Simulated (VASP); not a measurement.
# A VASP study of SmY (PBEsol + D3(BJ)): structure first, properties next, part 2 of 6

What structure does SmY take at this level, and what are its properties? The cell is invented: it takes the structure of COD entry 2310227, HoIn (space group 221 there), with all of its atoms replaced by other elements, volume scaled by an estimate. It may not be a known or stable phase. Left out of this account: at least 1 further run (elastic: elastic constants of a metal on too coarse a mesh).

VASP 6.6.1, plane waves and PAW; the level of theory is named at each step.

So far: The starting structure; Full relaxation (PBEsol + D3(BJ)).

The structure was built from a prototype and need not be the compound's stable phase.

**2. Full relaxation (PBEsol + D3(BJ)) (continued)**

Level of this step: PBEsol with D3(BJ), spin-polarised from a ferromagnetic start (one magnetic atom a cell); plane waves and PAW (Sm, Y_sv); invented cell (VASP).

Parts of OUTCAR (step 2):

```text
ion  position               nearest neighbor table
   1  0.000  0.000  0.000-   2 3.51   2 3.51   2 3.51   2 3.51   2 3.51   2 3.51   2 3.51   2 3.51

  LATTYP: Found a simple cubic cell.
 ALAT       =     4.0482750000

 Subroutine GETGRP returns: Found 48 space group operations
 (whereof 48 operations were pure point group operations)

The static configuration has the point symmetry O_h .

 Found     10 irreducible k-points:

   k-points           NKPTS =     10   k-points in BZ     NKDIM =     10   number of bands    NBANDS=     20

   dimension x,y,z NGX =    28 NGY =   28 NGZ =   28
   dimension x,y,z NGXF=    56 NGYF=   56 NGZF=   56

   ENCUT  =  450.0 eV  33.07 Ry    5.75 a.u.   7.00  7.00  7.00*2*pi/ulx,y,z

   NELECT =      27.0000    total number of electrons

 k-points in reciprocal lattice and weights: Automatic mesh
   0.00000000  0.00000000  0.00000000       0.008
   0.20000000  0.00000000  0.00000000       0.048
   0.40000000  0.00000000  0.00000000       0.048
   0.20000000  0.20000000  0.00000000       0.096
   0.40000000  0.20000000  0.00000000       0.192
   0.40000000  0.40000000  0.00000000       0.096
   0.20000000  0.20000000  0.20000000       0.064
   0.40000000  0.20000000  0.20000000       0.192
   0.40000000  0.40000000  0.20000000       0.192
   0.40000000  0.40000000  0.40000000       0.064

 Edisp (eV)   -0.93266

 average (electrostatic) potential at core
       1 -40.3344       2 -36.8499

 E-fermi :   3.5304

 spin component 1
 k-point     1 :       0.0000    0.0000    0.0000
  band No.  band energies     occupation
    ...
      7     -13.7161      1.00000
      8     -13.7161      1.00000
      9      -0.6748      1.00000
     10       2.0682      1.00000
     11       2.0682      1.00000
     12       5.8591     -0.00000
     13       5.8591     -0.00000
     14       5.8591     -0.00000
     15       7.0354     -0.00000
     16       7.0354     -0.00000
    ...

 k-point     2 :       0.2000    0.0000    0.0000
  band No.  band energies     occupation
    ...
      7     -13.7205      1.00000
      8     -13.7205      1.00000
      9      -0.0246      1.00000
     10       2.3911      1.00000
     11       2.5399      1.00000
     12       5.6378     -0.00000
     13       5.6378     -0.00000
     14       6.0208     -0.00000
     15       6.5646     -0.00000
     16       7.0891     -0.00000
    ...

 k-point     3 :       0.4000    0.0000    0.0000
  band No.  band energies     occupation
    ...
      7     -13.7279      1.00000
      8     -13.7279      1.00000
      9       1.5365      1.00000
     10       2.8613      1.00001
     11       3.2839      1.03545
     12       5.0761     -0.00000
     13       5.5102     -0.00000
     14       5.5102     -0.00000
     15       6.2962     -0.00000
     16       6.6811     -0.00000
    ...

 k-point     4 :       0.2000    0.2000    0.0000
  band No.  band energies     occupation
    ...
      7     -13.8157      1.00000
      8     -13.7184      1.00000
      9       0.5139      1.00000
     10       2.6353      1.00000
     11       3.0067      1.00067
     12       5.0610     -0.00000
     13       5.1239     -0.00000
     14       6.1107     -0.00000
     15       6.4017     -0.00000
     16       6.9659     -0.00000
    ...

 k-point     5 :       0.4000    0.2000    0.0000
  band No.  band energies     occupation
    ...
      6     -14.0516      1.00000
      7     -13.8240      1.00000
      8     -13.7152      1.00000
      9       1.7095      1.00000
     10       2.6813      1.00000
     11       3.7729     -0.03543
     12       4.6827     -0.00000
     13       4.8088     -0.00000
     14       5.2917     -0.00000
     15       6.1869     -0.00000
    ...

 k-point     6 :       0.4000    0.4000    0.0000
  band No.  band energies     occupation
    ...
      6     -13.9897      1.00000
      7     -13.9645      1.00000
      8     -13.6945      1.00000
      9       1.7209      1.00000
     10       2.1789      1.00000
     11       4.1957     -0.00001
     12       4.3734     -0.00000
     13       5.1525     -0.00000
     14       5.2332     -0.00000
     15       6.7660     -0.00000
    ...

 Edisp (eV)   -0.92889

  Total      -0.00687    -0.00687    -0.00687    -0.00000    -0.00000     0.00000
  in kB      -0.18553    -0.18553    -0.18553    -0.00000    -0.00000     0.00000
  external pressure =       -0.19 kB  Pullay stress =        0.00 kB

  energy-cutoff  :      450.00
  volume of cell :       59.29
      direct lattice vectors                 reciprocal lattice vectors
     3.899431688 -0.000000000  0.000000000     0.256447626  0.000000000 -0.000000000
    -0.000000000  3.899431688 -0.000000000     0.000000000  0.256447626 -0.000000000
     0.000000000  0.000000000  3.899431688    -0.000000000  0.000000000  0.256447626

 POSITION                                       TOTAL-FORCE (eV/Angst)
 -----------------------------------------------------------------------------------
      0.00000      0.00000      0.00000         0.000000     -0.000000      0.000000
      1.94972      1.94972      1.94972        -0.000000      0.000000     -0.000000
 -----------------------------------------------------------------------------------
    total drift:                               -0.000000      0.000000      0.000000

  FREE ENERGIE OF THE ION-ELECTRON SYSTEM (eV)
  ---------------------------------------------------
  free  energy   TOTEN  =       -17.0887378103 eV

  energy  without entropy=      -17.0956269494  energy(sigma->0) =      -17.09103419

 reached required accuracy - stopping structural energy minimisation

 total charge
# of ion       s       p       d       f       tot
--------------------------------------------------
    1        2.080   5.570   0.537   5.481  13.667
    2        2.318   6.214   1.023   0.011   9.566
--------------------------------------------------
tot          4.398  11.783   1.560   5.492  23.233

 magnetization (x)
# of ion       s       p       d       f       tot
--------------------------------------------------
    1        0.006   0.061  -0.168  -5.459  -5.560
    2       -0.002  -0.081  -0.153  -0.005  -0.240
--------------------------------------------------
tot          0.004  -0.019  -0.321  -5.463  -5.800

[... 6 further parts left out ...]
```

CONTCAR:

```
SmY
   1.00000000000000
     3.8994316880717701   -0.0000000000000000    0.0000000000000000
    -0.0000000000000000    3.8994316880717701   -0.0000000000000000
     0.0000000000000000    0.0000000000000000    3.8994316880717701
  Sm              Y
     1     1
Direct
     0.0000000000000000    0.0000000000000000    0.0000000000000000
     0.5000000000000000    0.5000000000000000    0.5000000000000000
```

The run converged; its settings lie outside those of the reference runs, so its numbers are set aside.

The fault: the highest band is occupied at some k-points, so NBANDS is too small.

**3. Second relaxation**

A relaxation keeps the plane waves of the cell it began with, so it is repeated from the new cell, on a basis made for it.

Contents of INCAR:

```
SYSTEM = SmY
PREC = Accurate
ENCUT = 450
EDIFF = 1E-06
NELM = 100
ISMEAR = 1
SIGMA = 0.2
LREAL = .FALSE.
ALGO = Normal
GGA = PS
IVDW = 12
ISPIN = 2
MAGMOM = 5 0
LMAXMIX = 6
LORBIT = 11
LWAVE = .FALSE.
LCHARG = .FALSE.
IBRION = 2
NSW = 60
ISIF = 3
EDIFFG = -0.01
```

Contents of POSCAR:

```
SmY
1.0
    3.8994316881      0.0000000000      0.0000000000
    0.0000000000      3.8994316881      0.0000000000
    0.0000000000      0.0000000000      3.8994316881
Sm Y
1 1
Direct
    0.0000000000      0.0000000000      0.0000000000
    0.5000000000      0.5000000000      0.5000000000
```

Contents of KPOINTS:

```
Automatic mesh
0
Gamma
5 5 5
0 0 0
```

PAW data sets: Sm and Y_sv (PBE family, release 64).

On the command line:

```console
$ mpirun -np 1 vasp_std
```

Output:

```text
[banner, memory and clock lines left out]
running    1 mpi-ranks, on    1 nodes
 distrk:  each k-point on    1 cores,    1 groups
 distr:  one band on    1 cores,    1 groups

 POSCAR found type information on POSCAR SmY
 POSCAR found :  2 types and       2 ions
 [... a notice as in an earlier step ...]

 LDA part: xc-table for (Slater+PW92), standard interpolation
 POSCAR, INCAR and KPOINTS ok, starting setup
 FFT: planning ... GRIDC
 FFT: planning ... GRID_SOFT
 FFT: planning ... GRID
 WAVECAR not read
 entering main loop
       N       E                     dE             d eps       ncg     rms          rms(c)
DAV:   1     0.164614538467E+03    0.16461E+03   -0.10201E+04  1020   0.442E+03
DAV:   2     0.100879859551E+02   -0.15453E+03   -0.14562E+03  1104   0.415E+02
DAV:   3    -0.120579291422E+02   -0.22146E+02   -0.21262E+02  1360   0.130E+02
[... 19 lines left out ...]
DAV:  23    -0.161541534646E+02    0.58151E-05   -0.23005E-05  1360   0.645E-02    0.523E-02
DAV:  24    -0.161541547329E+02   -0.12684E-05   -0.84267E-06  1160   0.458E-02    0.190E-02
DAV:  25    -0.161541551226E+02   -0.38971E-06   -0.96443E-07   796   0.268E-02
   1 F= -.17083047E+02 E0= -.17083967E+02  d E =-.170830E+02  mag=     6.4250
 curvature:   0.00 expect dE= 0.000E+00 dE for cont linesearch  0.000E+00
 trial: gam= 0.00000 g(F)=  0.000E+00 g(S)=  0.298E-03 ort = 0.000E+00 (trialstep = 0.100E+01)
 search vector abs. value=  0.298E-03
 bond charge predicted
       N       E                     dE             d eps       ncg     rms          rms(c)
DAV:   1    -0.162243560341E+02   -0.70201E-01   -0.23395E-01  1240   0.624E+00    0.771E+00
DAV:   2    -0.200170291202E+02   -0.37927E+01   -0.13035E+01  1028   0.785E+01    0.640E+01
DAV:   3    -0.180680868233E+02    0.19489E+01   -0.15890E+00  1364   0.236E+01    0.228E+01
[... 6 lines left out ...]
DAV:  10    -0.161498041916E+02   -0.48471E-05   -0.17555E-04  1428   0.714E-02    0.399E-01
DAV:  11    -0.161498096262E+02   -0.54347E-05   -0.37663E-05  1504   0.682E-02    0.340E-01
DAV:  12    -0.161497909912E+02    0.18635E-04   -0.15768E-05  1232   0.531E-02    0.263E-01
DAV:  13    -0.161497585174E+02    0.32474E-04   -0.68524E-05  1320   0.135E-01    0.113E-01
DAV:  14    -0.161497656435E+02   -0.71261E-05   -0.14892E-05  1244   0.639E-02    0.101E-01
DAV:  15    -0.161497625732E+02    0.30703E-05   -0.20122E-06   884   0.268E-02    0.744E-02
DAV:  16    -0.161497597700E+02    0.28032E-05   -0.51210E-06  1008   0.437E-02    0.220E-02
DAV:  17    -0.161497599120E+02   -0.14197E-06   -0.77833E-07   736   0.176E-02
   2 F= -.17083096E+02 E0= -.17084112E+02  d E =-.488364E-04  mag=     6.4200
 trial-energy change:   -0.000049  1 .order   -0.000090   -0.000298    0.000119
 step:   0.5708(harm=  0.7158)  dis= 0.00000  next Energy=   -17.083125 (dE=-0.775E-04)
 bond charge predicted
       N       E                     dE             d eps       ncg     rms          rms(c)
DAV:   1    -0.161649005011E+02   -0.15141E-01   -0.34778E-02  1232   0.269E+00    0.311E+00
DAV:   2    -0.180056718039E+02   -0.18408E+01   -0.58030E+00  1212   0.295E+01    0.432E+01
DAV:   3    -0.161007775819E+02    0.19049E+01   -0.46750E+00  1160   0.276E+01    0.931E+00
DAV:   4    -0.161441918699E+02   -0.43414E-01   -0.41891E-01  1312   0.204E+00    0.687E-01
DAV:   5    -0.161488381267E+02   -0.46463E-02   -0.34021E-02  1448   0.106E+00    0.289E-01
DAV:   6    -0.161493552434E+02   -0.51712E-03   -0.42554E-03  1460   0.572E-01    0.305E-01
DAV:   7    -0.161493728890E+02   -0.17646E-04   -0.50419E-04  1504   0.140E-01    0.290E-01
DAV:   8    -0.161493025330E+02    0.70356E-04   -0.89591E-05  1452   0.104E-01    0.210E-01
DAV:   9    -0.161492930624E+02    0.94706E-05   -0.50138E-05  1488   0.138E-01    0.160E-01
DAV:  10    -0.161492920150E+02    0.10473E-05   -0.17249E-05  1412   0.676E-02    0.146E-01
DAV:  11    -0.161492892163E+02    0.27987E-05   -0.77875E-06   992   0.310E-02    0.133E-01
DAV:  12    -0.161492902298E+02   -0.10135E-05   -0.89389E-06   976   0.531E-02    0.129E-01
DAV:  13    -0.161492901912E+02    0.38626E-07   -0.19305E-06   684   0.227E-02
   3 F= -.17080716E+02 E0= -.17083044E+02  d E =0.233056E-02  mag=     6.4187
 curvature:  -0.26 expect dE=-0.710E-05 dE for cont linesearch -0.710E-05
 trial: gam=-0.20989 g(F)=  0.964E-66 g(S)=  0.268E-04 ort = 0.895E-04 (trialstep = 0.914E+00)
 search vector abs. value=  0.241E-05
 reached required accuracy - stopping structural energy minimisation
```

Elapsed: 39 s, on 1 MPI rank of Intel Xeon 6975P-C (Granite Rapids), shared host; peak memory 0.2 GiB.

From OUTCAR (step 3):

```text
  LATTYP: Found a simple cubic cell.
 ALAT       =     3.8994316881

The static configuration has the point symmetry O_h .

 Found     10 irreducible k-points:

   ENCUT  =  450.0 eV  33.07 Ry    5.75 a.u.   6.74  6.74  6.74*2*pi/ulx,y,z

   NELECT =      27.0000    total number of electrons

 Edisp (eV)   -0.93334

 E-fermi :   3.5428

 spin component 1
 k-point     1 :       0.0000    0.0000    0.0000
  band No.  band energies     occupation
    ...
     14       3.4029      0.95977
     15       3.4029      0.95977
     16       3.4299      0.90347
     17       3.4299      0.90347
     18       3.4299      0.90347
     19       5.3280     -0.00000
     20       5.3280     -0.00000

 k-point     2 :       0.2000    0.0000    0.0000
  band No.  band energies     occupation
    ...
     14       3.3655      1.00903
     15       3.3655      1.00903
     16       3.4489      0.85292
     17       3.4489      0.85292
     18       3.4510      0.84670
     19       5.2775     -0.00000
     20       5.2775     -0.00000

 k-point     3 :       0.4000    0.0000    0.0000
  band No.  band energies     occupation
    ...
     13       3.2915      1.03531
     14       3.2915      1.03531
     15       3.2928      1.03536
     16       3.5105      0.63464
     17       3.5105      0.63464
     18       3.6312      0.16356
     19       4.9620     -0.00000
     20       5.4140     -0.00000

 k-point     4 :       0.2000    0.2000    0.0000
  band No.  band energies     occupation
    ...
     14       3.3755      0.99887
     15       3.4048      0.95627
     16       3.4157      0.93531
     17       3.4243      0.91659
     18       3.5195      0.59787
     19       4.6478     -0.00000
     20       4.9069     -0.00000

 Edisp (eV)   -0.93143

  Total      -0.01925    -0.01925    -0.01925    -0.00000     0.00000    -0.00000
  in kB      -0.52150    -0.52150    -0.52150    -0.00000     0.00000    -0.00000
  external pressure =       -0.52 kB  Pullay stress =        0.00 kB

  energy-cutoff  :      450.00
  volume of cell :       59.14
      direct lattice vectors                 reciprocal lattice vectors
     3.895983946 -0.000000000 -0.000000000     0.256674569  0.000000000 -0.000000000
     0.000000000  3.895983946  0.000000000     0.000000000  0.256674569 -0.000000000
     0.000000000  0.000000000  3.895983946     0.000000000  0.000000000  0.256674569

 POSITION                                       TOTAL-FORCE (eV/Angst)
 -----------------------------------------------------------------------------------
      0.00000      0.00000      0.00000        -0.000000     -0.000000      0.000000
      1.94799      1.94799      1.94799         0.000000      0.000000      0.000000
 -----------------------------------------------------------------------------------
    total drift:                               -0.000000      0.000000      0.000000

  FREE ENERGIE OF THE ION-ELECTRON SYSTEM (eV)
  ---------------------------------------------------
  free  energy   TOTEN  =       -17.0807164933 eV

  energy  without entropy=      -17.0876991728  energy(sigma->0) =      -17.08304405

 total charge
# of ion       s       p       d       f       tot
--------------------------------------------------
    1        2.080   5.567   0.539   5.481  13.667
    2        2.319   6.214   1.026   0.011   9.570
--------------------------------------------------
tot          4.398  11.782   1.565   5.492  23.238

 magnetization (x)
# of ion       s       p       d       f       tot
--------------------------------------------------
    1       -0.006  -0.061   0.169   5.458   5.560
    2        0.002   0.081   0.153   0.005   0.240
--------------------------------------------------
tot         -0.004   0.020   0.322   5.463   5.800

[... 5 parts as in an earlier step ...]

[... 10 further parts left out ...]
```

CONTCAR:

```
SmY
   1.00000000000000
     3.8959839457219445   -0.0000000000000000   -0.0000000000000000
     0.0000000000000000    3.8959839457219445    0.0000000000000000
     0.0000000000000000    0.0000000000000000    3.8959839457219445
  Sm              Y
     1     1
Direct
     0.0000000000000000    0.0000000000000000    0.0000000000000000
     0.5000000000000000    0.5000000000000000    0.5000000000000000
```

The magnetic state follows from one typed start and may not be the lowest. The k-mesh is coarse for a metal. Without U or exact exchange f electrons of an open shell on Sm come out too delocalised, which can shrink the cell and pin f bands at the Fermi level. LASPH is off, so gradient terms of the non-spherical density inside the spheres are left out; for open d or f shells this can shift gaps and moments. The PAW data sets were made with PBE, which is usual practice but a small mismatch for other functionals. Dispersion corrections of this kind ignore metallic screening and tend to overbind metals. The run keeps the 48 symmetry operations of its start, so it cannot find a distortion of lower symmetry.

Relaxation path:

| step | energy less that of the first step (eV) | largest force (eV/Å) | pressure (GPa) | volume (Å³) |
| --- | --- | --- | --- | --- |
| 1 | 0.0000 | 0.0000 | -0.17 | 59.29 |
| 2 | 0.0000 | 0.0000 | 0.07 | 59.02 |
| 3 | 0.0023 | 0.0000 | -0.05 | 59.14 |

| conventional cell, symmetrised | before | after | change |
| --- | --- | --- | --- |
| a (Å) | 3.899 | 3.896 | -0.1 % |
| b (Å) | 3.899 | 3.896 | -0.1 % |
| c (Å) | 3.899 | 3.896 | -0.1 % |
| volume (Å³/atom) | 29.65 | 29.57 | -0.3 % |

The relaxed structure:

```xyz
2
Lattice="3.8960 0.0000 0.0000 0.0000 3.8960 0.0000 0.0000 0.0000 3.8960" Properties=species:S:1:pos:R:3 pbc="T T T"
Sm    0.0000    0.0000    0.0000
Y     1.9480    1.9480    1.9480
```

This step gave:

```
electrons                                         : 27
bands                                             : 20
irreducible k-points                              : 10
symmetry operations                               : 48
free energy (TOTEN)                               : -17.08 eV
energy at zero smearing                           : -17.08 eV
Fermi energy                                      : 3.543 eV
pressure                                          : -0.05215 GPa
moment of the cell, from the last line of the log : 6.419 μB
metallic, judged on the points sampled            : yes
SCF cycles over all ionic steps                   : 55
```

Spin moment in the PAW sphere by atom:

| atom | spin moment in the PAW sphere (μB) |
| --- | --- |
| Sm1 | 5.56 |
| Y2 | 0.24 |

It ends with forces that vanish by symmetry and a pressure of -0.05 GPa.

**Rerun: too few bands and LASPH was left off**

The log of the cell relaxation of SmY at PBEsol with D3(BJ) with 33.17 Å³ of cell an atom has this warning:

```text
|               ----> ADVICE to this user running VASP <----                  |
|     Your highest band is occupied at some k-points! Unless you are          |
|     performing a calculation for an insulator or semiconductor, without     |
|     unoccupied bands, you have included TOO FEW BANDS!! Please increase     |
|     the parameter NBANDS in file INCAR to ensure that the highest band      |
|     is unoccupied at all k-points. It is always recommended to include      |
|     a few unoccupied bands to accelerate the convergence of                 |
|     molecular-dynamics runs (even for insulators or semiconductors),        |
|     since the presence of unoccupied bands improves wavefunction            |
|     prediction and helps to suppress 'band-crossings'.                      |
```

With 20 bands, the top one holds electrons at some k points. With no empty band above it, the run can't tell whether further states should hold some too. If they should, the Fermi level and all that follows from it are off.

The input of the same run doesn't set LASPH, which is off by default. Inside the PAW spheres, exchange and correlation then miss part of what the density's non-spherical shape contributes. That usually matters most for d and f shells, such as those of Sm and Y, and VASP doesn't warn of it.

The rerun has more bands and turns LASPH on. Changes to INCAR:

```diff
+KPAR = 2
+NBANDS = 40
+LASPH = .TRUE.
```

KPAR shares the k points among the ranks. Started by `mpirun -np 2 vasp_std`, it ends with:

```text
DAV:   9    -0.161831283295E+02    0.41941E-05   -0.15336E-05  2792   0.249E-02    0.133E-01
DAV:  10    -0.161831154193E+02    0.12910E-04   -0.13580E-05  2344   0.387E-02    0.497E-02
DAV:  11    -0.161831156765E+02   -0.25715E-06   -0.72572E-06  2464   0.292E-02
   6 F= -.17111018E+02 E0= -.17112242E+02  d E =-.695371E-01  mag=    -6.4142
 curvature:  -0.68 expect dE=-0.359E-05 dE for cont linesearch -0.359E-05
 trial: gam=-0.00673 g(F)=  0.212E-59 g(S)=  0.529E-05 ort = 0.780E-03 (trialstep = 0.104E+01)
 search vector abs. value=  0.343E-09
 reached required accuracy - stopping structural energy minimisation
```

The runs of the test:

| run | bands | LASPH | volume (Å³/atom) | largest atomic moment (μB) | wall time |
| --- | --- | --- | --- | --- | --- |
| first run | 20 | off | 29.647 | 5.560 | 1.8 min |
| test | 32 | on | 29.746 | 5.555 | 4 min |
| rerun | 40 | on | 29.677 | 5.553 | 4.1 min |

The last step of the series changes these results by at most 0.069 Å³/atom and 0.002 μB, which is about how well the rerun is converged in these settings. The warning on the bands is gone from the rerun's log. The first run was on 1 MPI rank of Intel Xeon 6975P-C (Granite Rapids), shared host. The new runs used another build of VASP 6.6.1, on 2 MPI ranks of AMD EPYC (Zen 4) in a virtual machine, shared host.

The volume goes from 29.647 to 29.677 Å³/atom (+0.1 %) and the largest atomic moment goes from 5.560 to 5.553 μB (-0.1 %). The other numbers above are still those of the first settings.

[end of part 2 of 6]

[Lines on the potential files, build, host, timing and source positions are cut from VASP's logs without a mark.]

[Logs are printed without paths, hosts, clocks, repeated set-up lines and the standing remarks that a program may print on its own settings, such as how far it seeks lower states.]

[Hosts, paths, dates, database ids (printed as entryN), source tags and the programs' standing remarks are cut or masked in the printed files.]

[In band tables of VASP the shares of atoms and orbitals are scaled to a sum of 1 inside the atoms' spheres.]
